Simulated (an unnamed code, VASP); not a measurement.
# Cu2O (Cuprite): VASP beside the unnamed code, part 2 of 3

One calculation is typed for both programs; each brings its own data sets. How far apart do they land? The cell is taken from a series of runs on this material, whose earlier steps may have relaxed, scaled, displaced or heated it; both programs get it as it stands.

VASP 6.6.1 and the unnamed code.

So far: Set-up; VASP: zone-centre phonons, LDA.

## Step 2: VASP: zone-centre phonons, LDA (continued)

Level of this step: LDA, no spin polarisation; plane waves and PAW (Cu, O) (VASP).

OUTCAR, selected parts (step 2):

```text
ion  position               nearest neighbor table
   1  0.250  0.250  0.250-   5 1.80   6 1.80
   2  0.250  0.750  0.750-   5 1.80   6 1.80
   3  0.750  0.750  0.250-   5 1.80   6 1.80
   4  0.750  0.250  0.750-   5 1.80   6 1.80
   5  0.000  0.000  0.000-   1 1.80   2 1.80   3 1.80   4 1.80
   6  0.500  0.500  0.500-   1 1.80   2 1.80   3 1.80   4 1.80

  LATTYP: Found a simple cubic cell.
 ALAT       =     4.1666295967

 Subroutine GETGRP returns: Found 48 space group operations
 (whereof 24 operations were pure point group operations)

The static configuration has the point symmetry T_d .
 The point group associated with its full space group is O_h .

 Found     20 irreducible k-points:

   k-points           NKPTS =     20   k-points in BZ     NKDIM =     20   number of bands    NBANDS=     34

   dimension x,y,z NGX =    36 NGY =   36 NGZ =   36
   dimension x,y,z NGXF=    72 NGYF=   72 NGZF=   72

   ENCUT  =  600.0 eV  44.10 Ry    6.64 a.u.   8.32  8.32  8.32*2*pi/ulx,y,z

   NELECT =      56.0000    total number of electrons

 k-points in reciprocal lattice and weights: Automatic mesh
   0.00000000  0.00000000  0.00000000       0.005
   0.16666667  0.00000000  0.00000000       0.028
   0.33333333  0.00000000  0.00000000       0.028
   0.50000000  0.00000000  0.00000000       0.014
   0.16666667  0.16666667  0.00000000       0.056
   0.33333333  0.16666667  0.00000000       0.111
   0.50000000  0.16666667  0.00000000       0.056
   0.33333333  0.33333333  0.00000000       0.056
   0.50000000  0.33333333  0.00000000       0.056
[...]
0.50000000  0.50000000  0.33333333       0.028
   0.50000000  0.50000000  0.50000000       0.005

 average (electrostatic) potential at core
       1 -66.4563       2 -66.4563       3 -66.4563       4 -66.4563       5 -72.6412
       6 -72.6412

  Total        0.5413867      0.5413867      0.5413867     -0.0000000      0.0000000     -0.0000000
  in kB       11.9912239     11.9912239     11.9912239     -0.0000000      0.0000000     -0.0000000
  external PRESSURE =      11.9912239 kB  Pullay stress =       0.0000000 kB

  energy-cutoff  :      600.00
  volume of cell :       72.34
      direct lattice vectors                 reciprocal lattice vectors
     4.166629597  0.000000000  0.000000000     0.240002135  0.000000000  0.000000000
     0.000000000  4.166629597  0.000000000     0.000000000  0.240002135  0.000000000
     0.000000000  0.000000000  4.166629597     0.000000000  0.000000000  0.240002135

 POSITION                                       TOTAL-FORCE (eV/Angst)
 -----------------------------------------------------------------------------------
      1.04166      1.04166      1.04166        -0.000000      0.000000      0.000000
      1.04166      3.12497      3.12497         0.000000      0.000000      0.000000
      3.12497      3.12497      1.04166         0.000000     -0.000000     -0.000000
[...]
2    -0.00000    -1.81290     0.00000
    3     0.00000    -0.00000    -1.81290

 Eigenvectors and eigenvalues of the dynamical matrix
 ----------------------------------------------------

   1 f  =   20.962664 THz   131.712303 2PiTHz  699.239207 cm-1    86.694573 meV
             X         Y         Z           dx          dy          dz
      1.041657  1.041657  1.041657    -0.134720   -0.134720   -0.154810
      1.041657  3.124972  3.124972     0.134720   -0.134720   -0.154810
      3.124972  3.124972  1.041657     0.134720    0.134720   -0.154810
      3.124972  1.041657  3.124972    -0.134720    0.134720   -0.154810
      0.000000  0.000000  0.000000    -0.000000    0.000000    0.616011
      2.083315  2.083315  2.083315    -0.000000    0.000000    0.616011

   2 f  =   20.962664 THz   131.712303 2PiTHz  699.239207 cm-1    86.694573 meV
             X         Y         Z           dx          dy          dz
      1.041657  1.041657  1.041657     0.131830    0.108846    0.111988
      1.041657  3.124972  3.124972     0.173978   -0.157278   -0.154136
      3.124972  3.124972  1.041657     0.131830    0.108846   -0.111988
      3.124972  1.041657  3.124972     0.173978   -0.157278    0.154136
      0.000000  0.000000  0.000000    -0.608428    0.096360   -0.000000
      2.083315  2.083315  2.083315    -0.608428    0.096360   -0.000000

   3 f  =   20.962664 THz   131.712303 2PiTHz  699.239207 cm-1    86.694573 meV
             X         Y         Z           dx          dy          dz
      1.041657  1.041657  1.041657     0.157278    0.173978    0.154136
      1.041657  3.124972  3.124972    -0.108846    0.131830    0.111988
      3.124972  3.124972  1.041657     0.157278    0.173978   -0.154136
      3.124972  1.041657  3.124972    -0.108846    0.131830   -0.111988
      0.000000  0.000000  0.000000    -0.096360   -0.608428    0.000000
      2.083315  2.083315  2.083315    -0.096360   -0.608428   -0.000000

   4 f  =   17.121687 THz   107.578732 2PiTHz  571.118002 cm-1    70.809576 meV
             X         Y         Z           dx          dy          dz
      1.041657  1.041657  1.041657     0.000000    0.000000    0.000000
      1.041657  3.124972  3.124972    -0.000000    0.000000   -0.000000
      3.124972  3.124972  1.041657     0.000000   -0.000000   -0.000000
      3.124972  1.041657  3.124972     0.000000    0.000000    0.000000
      0.000000  0.000000  0.000000    -0.069517    0.703554    0.013362
      2.083315  2.083315  2.083315     0.069517   -0.703554   -0.013362

   5 f  =   17.121687 THz   107.578732 2PiTHz  571.118002 cm-1    70.809576 meV
             X         Y         Z           dx          dy          dz
      1.041657  1.041657  1.041657     0.000000   -0.000000    0.000000
      1.041657  3.124972  3.124972     0.000000   -0.000000   -0.000000
      3.124972  3.124972  1.041657     0.000000    0.000000   -0.000000
      3.124972  1.041657  3.124972     0.000000    0.000000    0.000000
      0.000000  0.000000  0.000000    -0.552603   -0.046270   -0.438736
      2.083315  2.083315  2.083315     0.552603    0.046270    0.438736

   6 f  =   17.121687 THz   107.578732 2PiTHz  571.118002 cm-1    70.809576 meV
             X         Y         Z           dx          dy          dz
      1.041657  1.041657  1.041657     0.000000    0.000000    0.000000
      1.041657  3.124972  3.124972    -0.000000    0.000000    0.000000
      3.124972  3.124972  1.041657    -0.000000   -0.000000    0.000000
      3.124972  1.041657  3.124972     0.000000   -0.000000    0.000000
      0.000000  0.000000  0.000000     0.435657    0.053575   -0.554376
      2.083315  2.083315  2.083315    -0.435657   -0.053575    0.554376

   7 f  =   11.592925 THz    72.840495 2PiTHz  386.698349 cm-1    47.944463 meV
             X         Y         Z           dx          dy          dz
      1.041657  1.041657  1.041657    -0.288675   -0.288675   -0.288675
      1.041657  3.124972  3.124972    -0.288675    0.288675    0.288675
      3.124972  3.124972  1.041657     0.288675    0.288675   -0.288675
      3.124972  1.041657  3.124972     0.288675   -0.288675    0.288675
      0.000000  0.000000  0.000000     0.000000    0.000000   -0.000000
      2.083315  2.083315  2.083315    -0.000000   -0.000000    0.000000

   8 f  =    4.489539 THz    28.208603 2PiTHz  149.754888 cm-1    18.567231 meV
             X         Y         Z           dx          dy          dz
      1.041657  1.041657  1.041657     0.076316   -0.290346   -0.350534
      1.041657  3.124972  3.124972     0.054210    0.359367    0.299179
      3.124972  3.124972  1.041657     0.015144   -0.351518    0.338245
      3.124972  1.041657  3.124972     0.115382    0.298194   -0.311468
      0.000000  0.000000  0.000000    -0.251379   -0.015115    0.023668
      2.083315  2.083315  2.083315    -0.251379   -0.015115    0.023668

   9 f  =    4.489539 THz    28.208603 2PiTHz  149.754888 cm-1    18.567231 meV
             X         Y         Z           dx          dy          dz
      1.041657  1.041657  1.041657     0.327744   -0.087909    0.306914
      1.041657  3.124972  3.124972    -0.319766   -0.048201    0.346622
      3.124972  3.124972  1.041657     0.332762   -0.082891   -0.305906
      3.124972  1.041657  3.124972    -0.324785   -0.043183   -0.345614
      0.000000  0.000000  0.000000    -0.015363    0.252469   -0.001942
      2.083315  2.083315  2.083315    -0.015363    0.252469   -0.001942

  10 f  =    4.489539 THz    28.208603 2PiTHz  149.754888 cm-1    18.567231 meV
             X         Y         Z           dx          dy          dz
      1.041657  1.041657  1.041657    -0.323682   -0.354938    0.030649
      1.041657  3.124972  3.124972     0.335888   -0.294180    0.091407
      3.124972  3.124972  1.041657     0.327185    0.295929    0.100109
      3.124972  1.041657  3.124972    -0.314979    0.356686    0.039352
      0.000000  0.000000  0.000000    -0.023508   -0.003367   -0.251826
      2.083315  2.083315  2.083315    -0.023508   -0.003367   -0.251826

  11 f  =    2.528534 THz    15.887249 2PiTHz   84.342824 cm-1    10.457173 meV
             X         Y         Z           dx          dy          dz
      1.041657  1.041657  1.041657    -0.274817   -0.124043    0.398860
      1.041657  3.124972  3.124972    -0.274817    0.124043   -0.398860
      3.124972  3.124972  1.041657     0.274817    0.124043    0.398860
      3.124972  1.041657  3.124972     0.274817   -0.124043   -0.398860
      0.000000  0.000000  0.000000    -0.000000   -0.000000    0.000000
      2.083315  2.083315  2.083315    -0.000000   -0.000000    0.000000

  12 f  =    2.528534 THz    15.887249 2PiTHz   84.342824 cm-1    10.457173 meV
             X         Y         Z           dx          dy          dz
      1.041657  1.041657  1.041657    -0.301898    0.388947   -0.087050
      1.041657  3.124972  3.124972    -0.301898   -0.388947    0.087050
      3.124972  3.124972  1.041657     0.301898   -0.388947   -0.087050
      3.124972  1.041657  3.124972     0.301898    0.388947    0.087050
      0.000000  0.000000  0.000000    -0.000000   -0.000000   -0.000000
      2.083315  2.083315  2.083315    -0.000000   -0.000000   -0.000000

  13 f  =    1.922905 THz    12.081970 2PiTHz   64.141213 cm-1     7.952493 meV
             X         Y         Z           dx          dy          dz
      1.041657  1.041657  1.041657    -0.345979   -0.139608    0.485587
      1.041657  3.124972  3.124972     0.345979    0.274733    0.071246
      3.124972  3.124972  1.041657    -0.210854   -0.274733   -0.485587
      3.124972  1.041657  3.124972     0.210854    0.139608   -0.071246
      0.000000  0.000000  0.000000    -0.000000    0.000000    0.000000
      2.083315  2.083315  2.083315    -0.000000    0.000000    0.000000
    [... 43 further lines ...]
      0.000000  0.000000  0.000000    -0.039317    0.002713   -0.234514
      2.083315  2.083315  2.083315    -0.039317    0.002713   -0.234514

 MACROSCOPIC STATIC DIELECTRIC TENSOR IONIC CONTRIBUTION
 ------------------------------------------------------
           1.230970    -0.000000    -0.000000
          -0.000000     1.230970    -0.000000
          -0.000000    -0.000000     1.230970
 ------------------------------------------------------

 ELASTIC MODULI CONTR FROM IONIC RELAXATION (kBar)
 Direction    XX          YY          ZZ          XY          YZ          ZX
 --------------------------------------------------------------------------------
 XX          -0.0000      0.0000      0.0000     -0.0000     -0.0000     -0.0000
 YY           0.0000     -0.0000      0.0000     -0.0000     -0.0000     -0.0000
 ZZ           0.0000      0.0000     -0.0000     -0.0000     -0.0000     -0.0000
 XY          -0.0000     -0.0000     -0.0000   -853.6952      0.0000     -0.0000
 YZ          -0.0000     -0.0000     -0.0000      0.0000   -853.6952      0.0000
 ZX          -0.0000     -0.0000     -0.0000     -0.0000      0.0000   -853.6952
 --------------------------------------------------------------------------------

 PIEZOELECTRIC TENSOR IONIC CONTR  for field in x, y, z        (C/m^2)
          XX          YY          ZZ          XY          YZ          ZX
  --------------------------------------------------------------------------------
  x    -0.00000     0.00000     0.00000     0.00000     0.00000    -0.00000
  y     0.00000     0.00000    -0.00000     0.00000     0.00000    -0.00000
  z     0.00000    -0.00000     0.00000     0.00000    -0.00000     0.00000
```

This run has no spin polarisation, so a moment on Cu, if there is one, isn't seen. With a direct gap this small, the dielectric response converges slowly with the mesh, so tensor and charges are uncertain; a mesh that holds the point of the least gap tends to give too large a tensor.

## A fault in the set-up: too coarse a k mesh for the dielectric tensor

The dielectric tensor of VASP's phonon run of Cu2O at LDA comes from a 6×6×6 mesh. It converges far more slowly with the k mesh than the energy does, because the transitions with the least energy weigh most and often lie in a small part of the zone. VASP doesn't warn of that, so only denser meshes can show it.

The rerun has a denser mesh (without the modes, to save time). Changes to INCAR:

```diff
-IBRION = 8
-KPAR = 2
+KPAR = 4
```

KPOINTS:

```
Automatic mesh
0
Gamma
24 24 24
0 0 0
```

KPAR shares the k points among the ranks and VASP rounds the bands to 40 for these ranks. Before and after:

| run | k mesh | Born charge xx of the first O (e) |
| --- | --- | --- |
| first run | 6×6×6 | -1.813 |
| the same again | 6×6×6 | -1.813 |
| test | 9×9×9 | -1.716 |
| test | 12×12×12 | -1.696 |
| test | 18×18×18 | -1.689 |
| rerun | 24×24×24 | -1.688 |

The last two rows agree within 0.001 e, so these results are converged in this setting to about that. The first run was on 2 MPI ranks of Intel Xeon Platinum 8488C (Sapphire Rapids), shared host. The new runs used another build of VASP 6.6.1, on 32 MPI ranks of AMD EPYC (Zen 3) in a virtual machine, shared host.

The Born charge xx of the first O goes from -1.813 to -1.688 e (-6.9 %). These values supersede the first ones. Other numbers and conclusions that rest on the first run may be off too.

(Continued in part 3 of 3.)

[Lines on the potential files, build, host, timing and source positions are cut from VASP's logs without a mark.]

[Logs are printed without paths, hosts, clocks, repeated set-up lines and the standing remarks that a program may print on its own settings, such as how far it seeks lower states.]

[Hosts, paths, dates, database ids (printed as entryN), source tags and the programs' standing remarks are cut or masked in the printed files.]

[VASP runs that did not converge can be left out without a line of their own.]
